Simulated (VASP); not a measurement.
# BaTiO3: excitons from the Bethe-Salpeter equation, part 3 of 4

What does the electron-hole attraction do to the spectrum of BaTiO3? The cell has space group R3m. The start is a cell from a database of measured crystal structures.

VASP 6.6.1, plane waves and PAW; the level of theory is named at each step.

So far. Step 3 (Empty bands): WAVECAR now holds 152 bands for 40 electrons. Its independent-particle dielectric tensor has xx, yy, zz = 5.6, 5.6, 5.3 on this mesh, which isn't tested for convergence in mesh or bands and lacks local fields. Step 4 (G0W0): GW takes the gap from 2.792 to 4.238 eV. Spin-orbit coupling is left out. The value holds for 152 bands, ENCUTGW = 100 eV and this mesh, and isn't shown to be converged in them.

**5. BSE, Tamm-Dancoff**

This step: BSE on G0W0 on r2SCAN, no spin polarisation; plane waves and PAW (Ba_sv_GW, Ti_sv_GW, O_GW) (VASP 6.6.1).

The Bethe-Salpeter equation adds the screened attraction of electron and hole to the quasiparticle pairs; ANTIRES = 0 leaves out the coupling to antiresonant pairs.

Contents of INCAR:

```
SYSTEM = BaTiO3
PREC = Accurate
ENCUT = 440
ISMEAR = 0
SIGMA = 0.01
LREAL = .FALSE.
METAGGA = R2SCAN
LASPH = .TRUE.
NBANDS = 152
ALGO = BSE
NBANDSO = 4
NBANDSV = 5
OMEGAMAX = 25
NEDOS = 1000
CSHIFT = 0.1
PRECFOCK = Fast
LWAVE = .FALSE.
LCHARG = .FALSE.
ENCUTGW = 100
ANTIRES = 0
```

Contents of POSCAR:

```
BaTiO3
1.0
    2.8273666084      1.6323808724      2.3183934932
   -2.8273666084      1.6323808724      2.3183934932
    0.0000000000     -3.2647617449      2.3183934932
Ba Ti O
1 1 3
Direct
    0.0000000000      0.0000000000      0.0000000000
    0.4845000000      0.4845000000      0.4845000000
    0.5086000000      0.5086000000      0.0175000000
    0.0175000000      0.5086000000      0.5086000000
    0.5086000000      0.0175000000      0.5086000000
```

Contents of KPOINTS:

```
Automatic mesh
0
Gamma
6 6 6
0 0 0
```

The projector-augmented-wave data sets are Ba_sv_GW, Ti_sv_GW and O_GW (PBE family, release 64).

Command:

```
$ mpirun -np 8 vasp_std
```

Log:

```text
[banner, memory and clock lines left out]
running    8 mpi-ranks, on    1 nodes
 distrk:  each k-point on    8 cores,    1 groups
 distr:  one band on    1 cores,    8 groups

 POSCAR found type information on POSCAR BaTiO
 POSCAR found :  3 types and       5 ions
|                                                                             |
|           W    W    AA    RRRRR   N    N  II  N    N   GGGG   !!!           |
|           W    W   A  A   R    R  NN   N  II  NN   N  G    G  !!!           |
|           W    W  A    A  R    R  N N  N  II  N N  N  G       !!!           |
|           W WW W  AAAAAA  RRRRR   N  N N  II  N  N N  G  GGG   !            |
|           WW  WW  A    A  R   R   N   NN  II  N   NN  G    G                |
|           W    W  A    A  R    R  N    N  II  N    N   GGGG   !!!           |
|                                                                             |
|     For optimal performance we recommend to set                             |
|       NCORE = 2 up to number-of-cores-per-socket                            |
|     NCORE specifies how many cores store one orbital (NPAR=cpu/NCORE).      |
|     This setting can greatly improve the performance of VASP for DFT.       |
|     The default, NCORE=1 might be grossly inefficient on modern             |
|     multi-core architectures or massively parallel machines. Do your [...]  |
|     Unfortunately you need to use the default for GW and RPA                |
|     calculations (for HF NCORE is supported but not extensively tested      |
|     yet).                                                                   |
|                                                                             |

|                                                                             |
|               ----> ADVICE to this user running VASP <----                  |
|                                                                             |
|     You enforced a specific xc type in the INCAR file but a different       |
|     [... a line on the potential file left out ...]
|     I HOPE YOU KNOW WHAT YOU ARE DOING!                                     |
|                                                                             |

|                                                                             |
|           W    W    AA    RRRRR   N    N  II  N    N   GGGG   !!!           |
|           W    W   A  A   R    R  NN   N  II  NN   N  G    G  !!!           |
|           W    W  A    A  R    R  N N  N  II  N N  N  G       !!!           |
|           W WW W  AAAAAA  RRRRR   N  N N  II  N  N N  G  GGG   !            |
|           WW  WW  A    A  R   R   N   NN  II  N   NN  G    G                |
|           W    W  A    A  R    R  N    N  II  N    N   GGGG   !!!           |
|                                                                             |
|     The default for ENCUTGWSOFT is different in this version of VASP.       |
|     please manually set ENCUTGWSOFT =100 in the INCAR file.                 |
|                                                                             |

 LDA part: xc-table for (None), standard interpolation
 found WAVECAR, reading the header
 POSCAR, INCAR and KPOINTS ok, starting setup
 FFT: planning ... GRIDC
 FFT: planning ... GRID_SOFT
 FFT: planning ... GRID
 reading WAVECAR
 the WAVECAR file was read successfully
 initial charge from wavefunction
 available memory per node:     58.64 GB, setting MAXMEM to     60048

 The Fermi energy was updated, please check that it is located mid-gap
 values below the HOMO (VB) or above the LUMO (CB) will cause erroneous energies
 E-fermi :   7.1390

 the WAVEDER file was read successfully
 responsefunction array rank=     152

 min. memory requirement per mpi rank    425.6 MB, per node   3405.0 MB

 Doing            0  frequencies on each core in blocks of            0
 Found all WFULLXXXX.tmp files
 reading now WFULL0001.tmp
 reading now WFULL0002.tmp
 reading now WFULL0003.tmp
 reading now WFULL0004.tmp
 reading now WFULL0005.tmp
 reading now WFULL0006.tmp
 reading now WFULL0007.tmp
 reading now WFULL0008.tmp
 reading now WFULL0009.tmp
 reading now WFULL0010.tmp
 reading now WFULL0011.tmp
 reading now WFULL0012.tmp
 reading now WFULL0013.tmp
 reading now WFULL0014.tmp
 reading now WFULL0015.tmp
 reading now WFULL0016.tmp
 reading now WFULL0017.tmp
 reading now WFULL0018.tmp
 reading now WFULL0019.tmp
 reading now WFULL0020.tmp
 reading now WFULL0021.tmp
 reading now WFULL0022.tmp
 reading now WFULL0023.tmp
 reading now WFULL0024.tmp
 reading now WFULL0025.tmp
 reading now WFULL0026.tmp
 reading now WFULL0027.tmp
 reading now WFULL0028.tmp
 reading now WFULL0029.tmp
 reading now WFULL0030.tmp
 reading now WFULL0031.tmp
 reading now WFULL0032.tmp
 parallelization over k-points
 Using distributed matrix
 Using distributed eigensolver
 allocating two-electron 4 orbital integral table    4    5    4    5
 BSE setting up matrix
 available memory per node:     58.52 GB, setting MAXMEM to     59920
 Calculate matrix elements of the BSE Hamiltonian:
 Workload is divided into blocks of two-electron 4 orbital integrals computed in
  parallel.
 Each block/integral has dimensions  of (   4,   5,   4,   5) orbitals
 Total number of blocks/integrals:                23436
 Number of spins:                                     1
 Number of kpoints:                                 216
 Spin channel:                                        1
  Number of blocks of unoccupied bands:               1
  Number of blocks of occupied bands:                 1
 Number of rows/columns of blocks:                  216

                                                        Time (sec)
               Integrals                 Ranks       Real         CPU
  [         1 -       1728/     23436]     8         1.81        0.00
  [      1729 -       3456/     23436]     8         3.62        0.00
  [      3457 -       5184/     23436]     8         5.46        0.00
  [      5185 -       6912/     23436]     8         7.20        0.00
  [      6913 -       8640/     23436]     8         8.92        0.00
  [      8641 -      10368/     23436]     8        10.61        0.00
  [     10369 -      12096/     23436]     8        12.32        0.00
  [     12097 -      13824/     23436]     8        14.11        0.00
  [     13825 -      15552/     23436]     8        16.00        0.00
  [     15553 -      17280/     23436]     8        17.86        0.00
  [     17281 -      19008/     23436]     8        19.58        0.00
  [     19009 -      20736/     23436]     8        21.27        0.00
  [     20737 -      22464/     23436]     8        22.95        0.00
  [     22465 -      23328/     23436]     8        23.80        0.00
  [     23329 -      23436/     23436]     8        24.00        0.00

 BSE redistributing all elements
 BSE diagonalizing matrix PDSYEVX_ZHEEVX_DESC
 BSE calculating oscillator strength
```

Wall time 44 s (8 MPI ranks of Intel Xeon 6975P-C (Granite Rapids), shared host); peak memory 5.1 GiB; 5.7 min of CPU time.

Parts of OUTCAR (step 5):

```text
   NELECT =      40.0000    total number of electrons

 E-fermi :   7.1390

[... 8 parts as in an earlier step ...]

[... 2 further parts left out ...]
```

Numbers from this step:

```
lowest excitation                     : 4.130 eV
direct gap less the lowest excitation : 0.4552 eV
```

The imaginary dielectric function has structure finer than the step of the table below, so its rows give means over 1 eV, whole bins alone (the curve runs from 0 to 25 eV). Peaks (eV: height): xx 4.6: 6.18, 5.2: 6.03, 6.6: 4.81, 7.0: 3.78, 8.3: 2.66; zz 4.6: 4.01, 5.5: 5.49, 7.0: 3.20, 7.9: 2.66, 9.2: 1.76.

From 4 filled and 5 empty bands alone, without any pair above OMEGAMAX = 25 eV, so strength is missing wherever others contribute; lines are broadened by CSHIFT, which also makes the tail under the first line. Imaginary dielectric function against photon energy; means over each step:

| photon energy (eV) | xx | zz |
| --- | --- | --- |
| 1 | 0.0142 | 0.00967 |
| 2 | 0.0377 | 0.0248 |
| 3 | 0.110 | 0.0654 |
| 4 | 1.85 | 0.852 |
| 5 | 5.36 | 3.73 |
| 6 | 3.11 | 2.76 |
| 7 | 3.10 | 2.16 |
| 8 | 2.07 | 2.18 |
| 9 | 0.911 | 1.38 |
| 10 | 0.439 | 0.876 |
| 11 | 0.0784 | 0.207 |
| 12 | 0.0240 | 0.0333 |
| 13 | 0.0132 | 0.0152 |
| 14 | 0.00904 | 0.00976 |
| 15 | 0.00662 | 0.00687 |
| 16 | 0.00506 | 0.00510 |
| 17 | 0.00398 | 0.00395 |
| 18 | 0.00320 | 0.00314 |
| 19 | 0.00263 | 0.00253 |
| 20 | 0.00218 | 0.00210 |
| 21 | 0.00183 | 0.00175 |
| 22 | 0.00156 | 0.00148 |
| 23 | 0.00134 | 0.00126 |
| 24 | 0.00116 | 0.00109 |

Some of the lowest 40 states alone, with states under 2.5 meV apart joined, scaled to the strongest line shown. Exciton lines, with heights relative to the strongest:

| position (eV) | lines merged | oscillator strength |
| --- | --- | --- |
| 4.130 | 1 | 0.0 |
| 4.160 | 2 | 75 |
| 4.171 | 1 | 0.9 |
| 4.213 | 2 | 14 |
| 4.275 | 2 | 45 |
| 4.347 | 1 | 14 |
| 4.359 | 1 | 0.0 |
| 4.370 | 2 | 31 |
| 4.384 | 1 | 13 |
| 4.409 | 2 | 10 |
| 4.413 | 3 | 8.4 |
| 4.426 | 2 | 2.6 |
| 4.474 | 1 | 15 |
| 4.525 | 2 | 1.5 |
| 4.555 | 1 | 3.4 |
| 4.561 | 2 | 24 |
| 4.569 | 1 | 0.0 |
| 4.589 | 1 | 0.0 |
| 4.597 | 2 | 34 |
| 4.613 | 1 | 48 |
| 4.639 | 2 | 100 |
| 4.660 | 3 | 0.1 |
| 4.684 | 1 | 0.1 |
| 4.696 | 2 | 36 |

The lowest excitation lies at 4.130 eV, -455 meV against the direct gap of these orbitals. It is dark; the first state with over 2 % of the strongest strength among the lowest 40 lies at 4.160 eV. No second mesh in this session tests these energies, peaks and heights.

**6. Without the electron-hole attraction**

This step: BSE on G0W0 on r2SCAN, without the electron-hole attraction, no spin polarisation; plane waves and PAW (Ba_sv_GW, Ti_sv_GW, O_GW) (VASP 6.6.1).

LADDER = .FALSE. removes the attraction and keeps the local fields, which shows what the attraction does.

INCAR, as its differences from that of step 5:

```diff
@@ -20 +20,2 @@
 ANTIRES = 0
+LADDER = .FALSE.
```

POSCAR is that of step 5.

KPOINTS is that of step 5.

Command:

```
$ mpirun -np 8 vasp_std
```

Log:

```text
[banner, memory and clock lines left out]
 LDA part: xc-table for (None), standard interpolation
 found WAVECAR, reading the header
 POSCAR, INCAR and KPOINTS ok, starting setup
 FFT: planning ... GRIDC
 FFT: planning ... GRID_SOFT
 FFT: planning ... GRID
 reading WAVECAR
 the WAVECAR file was read successfully
 initial charge from wavefunction
 available memory per node:     59.65 GB, setting MAXMEM to     61077

 Doing            0  frequencies on each core in blocks of            0
 parallelization over k-points
 Using distributed matrix
 Using distributed eigensolver
 allocating two-electron 4 orbital integral table    4    5    4    5
 BSE setting up matrix
 available memory per node:     59.54 GB, setting MAXMEM to     60965
 Calculate matrix elements of the BSE Hamiltonian:
 Workload is divided into blocks of two-electron 4 orbital integrals computed in
  parallel.
 Each block/integral has dimensions  of (   4,   5,   4,   5) orbitals
 Total number of blocks/integrals:                23436
 Number of spins:                                     1
 Number of kpoints:                                 216
 Spin channel:                                        1
  Number of blocks of unoccupied bands:               1
  Number of blocks of occupied bands:                 1
 Number of rows/columns of blocks:                  216

                                                        Time (sec)
               Integrals                 Ranks       Real         CPU
  [         1 -       1728/     23436]     8         0.90        0.00
  [      1729 -       3456/     23436]     8         1.81        0.00
  [      3457 -       5184/     23436]     8         2.93        0.00
  [      5185 -       6912/     23436]     8         4.09        0.00
  [      6913 -       8640/     23436]     8         5.03        0.00
  [      8641 -      10368/     23436]     8         5.87        0.00
  [     10369 -      12096/     23436]     8         6.79        0.00
  [     12097 -      13824/     23436]     8         7.68        0.00
  [     13825 -      15552/     23436]     8         8.60        0.00
  [     15553 -      17280/     23436]     8         9.48        0.00
  [     17281 -      19008/     23436]     8        10.35        0.00
  [     19009 -      20736/     23436]     8        11.23        0.00
  [     20737 -      22464/     23436]     8        12.10        0.00
  [     22465 -      23328/     23436]     8        12.53        0.00
  [     23329 -      23436/     23436]     8        12.64        0.00

[... 8 parts as in an earlier step ...]
```

Run time: 22 s. Hardware: 8 MPI ranks; peak memory 4 GiB.

OUTCAR, selected parts (step 6):

```text
   NELECT =      40.0000    total number of electrons

 E-fermi :   7.1390

[... 8 parts as in an earlier step ...]

[... 2 further parts left out ...]
```

Numbers from this step:

- lowest excitation: 4.585 eV

The imaginary dielectric function has structure finer than the step of the table below, so its rows give means over 0.5 eV, whole bins alone (the curve runs from 0 to 25 eV). Peaks (eV: height): xx 5.68: 4.01, 6.68: 5.10, 8.01: 4.42, 8.88: 4.10, 10.21: 2.26; zz 6.51: 5.04, 7.93: 2.28, 8.46: 2.33, 8.83: 3.04, 9.88: 2.39, 11.09: 3.67.

From 4 filled and 5 empty bands alone, without any pair above OMEGAMAX = 25 eV, so strength is missing wherever others contribute; lines are broadened by CSHIFT, which also makes the tail under the first line. Imaginary dielectric function against photon energy; means over each step:

```
photon energy (eV)       xx       zz
               0.5  0.00343  0.00259
               1.0  0.00715  0.00537
               1.5   0.0115  0.00860
               2.0   0.0169   0.0126
               2.5   0.0243   0.0179
               3.0   0.0353   0.0258
               3.5   0.0541   0.0385
               4.0   0.0956   0.0639
               4.5    0.343    0.156
               5.0     1.36    0.809
               5.5     3.05     2.11
               6.0     4.04     3.12
               6.5     4.98     4.30
               7.0     2.91     2.65
               7.5     2.73     2.04
               8.0     3.68     1.69
               8.5     2.79     1.93
               9.0     3.06     2.21
               9.5     1.77     1.61
              10.0     1.46     1.88
              10.5     1.23     1.21
              11.0    0.344     2.07
              11.5    0.144    0.393
              12.0   0.0702    0.141
              12.5   0.0355   0.0486
              13.0   0.0240   0.0304
              13.5   0.0185   0.0217
              14.0   0.0148   0.0165
              14.5   0.0122   0.0131
              15.0   0.0102   0.0106
              15.5  0.00866  0.00885
              16.0  0.00747  0.00749
              16.5  0.00649  0.00641
              17.0  0.00569  0.00556
              17.5  0.00503  0.00487
              18.0  0.00448  0.00429
              18.5  0.00401  0.00382
              19.0  0.00361  0.00341
              19.5  0.00325  0.00307
              20.0  0.00295  0.00275
              20.5  0.00269  0.00250
              21.0  0.00245  0.00228
              21.5  0.00225  0.00208
              22.0  0.00206  0.00190
              22.5  0.00192  0.00175
              23.0  0.00175  0.00162
              23.5  0.00163  0.00149
              24.0  0.00151  0.00138
              24.5  0.00140  0.00129
```

The lowest excitation lies at 4.585 eV, +456 meV against the Tamm-Dancoff singlet. No second mesh in this session tests these energies, peaks and heights.

**Correction: the frequency grid was too coarse**

The run discussed here is shown in an earlier part, not in this one.

The frequency grid of the G0W0 run drew no warning, which doesn't mean that it is fine enough. NOMEGA = 48 has to cover frequencies up to 386 eV, and near 10 eV its points are 1.04 eV apart. Unless CSHIFT is set, fewer frequencies also mean a wider broadening of the response, and a wide broadening shifts the quasiparticle levels.

The cure is more frequencies, with the end of the grid's dense part (OMEGAMAX) set by hand. CSHIFT is fixed as well, or the broadening would change with every grid. After a fresh ground state and empty bands, the GW step runs with these changes:

```diff
-NOMEGA = 48
+NOMEGA = 384
+KPAR = 2
+MAXMEM = 1400
+OMEGAMAX = 30
+CSHIFT = 0.2
```

MAXMEM only caps each rank's memory and KPAR shares the k points among the ranks. One finer run alone wouldn't show convergence, so it is part of a series:

| run | NOMEGA | OMEGAMAX (eV) | CSHIFT (eV) | spacing near 10 eV (eV) | gap (eV) | wall time |
| --- | --- | --- | --- | --- | --- | --- |
| first run | 48 | default | default | 1.04 | 4.238 | 12 min |
| the same again | 48 | default | default | 1.04 | 4.239 | 16 min |
| test | 192 | 30 | 0.4 | 0.31 | 4.081 | 17 min |
| test | 192 | 30 | 0.2 | 0.31 | 4.068 | 17 min |
| rerun | 384 | 30 | 0.2 | 0.15 | 4.061 | 17 min |

Doubling the grid from 192 to 384 points moves the gap by 7 meV. Halving the broadening from 0.4 to 0.2 eV moves it by 13 meV. So the frequency integration is now good to about 0.02 eV. The first run was on 8 MPI ranks of Intel Xeon 6975P-C (Granite Rapids), shared host. The new runs used another build of VASP 6.6.1, on 16 MPI ranks of AMD EPYC (Zen 4) in a virtual machine, shared host.

The Bethe-Salpeter steps read the quasiparticle levels and the screening, so they were run again on the new ones:

| step | lowest excitation, first (eV) | rerun (eV) | below the direct gap, first (eV) | below it, rerun (eV) | wall time |
| --- | --- | --- | --- | --- | --- |
| BSE, Tamm-Dancoff | 4.130 | 3.973 | 0.455 | 0.442 | 44 s → 1.9 min |
| without the electron-hole attraction | 4.585 | 4.415 | 0.000 | 0.000 | 22 s → 79 s |
| independent quasiparticles | 4.585 | 4.415 | 0.000 | 0.000 | 8.4 s → 33 s |

The quasiparticle gap on this mesh is 4.06 eV, not 4.24 eV: the first grid put it 0.18 eV (4 %) too high. The GW correction to the starting gap is +1.27 eV in place of +1.45 eV. Any other number above that rests on the quasiparticle levels is still that of the coarse grid. Convergence in the bands, the response cutoff and the k mesh is a separate matter, which this test doesn't settle.

[end of part 3 of 4]

[Lines on the potential files, build, host, timing and source positions are cut from VASP's logs without a mark.]

[Logs are printed without paths, hosts, clocks, repeated set-up lines and the standing remarks that a program may print on its own settings, such as how far it seeks lower states.]

[Hosts, paths, dates, database ids (printed as entryN), source tags and the programs' standing remarks are cut or masked in the printed files.]

[Pressures printed for these runs are not shown converged in the cutoff: they can be off by several GPa and have the wrong sign.]
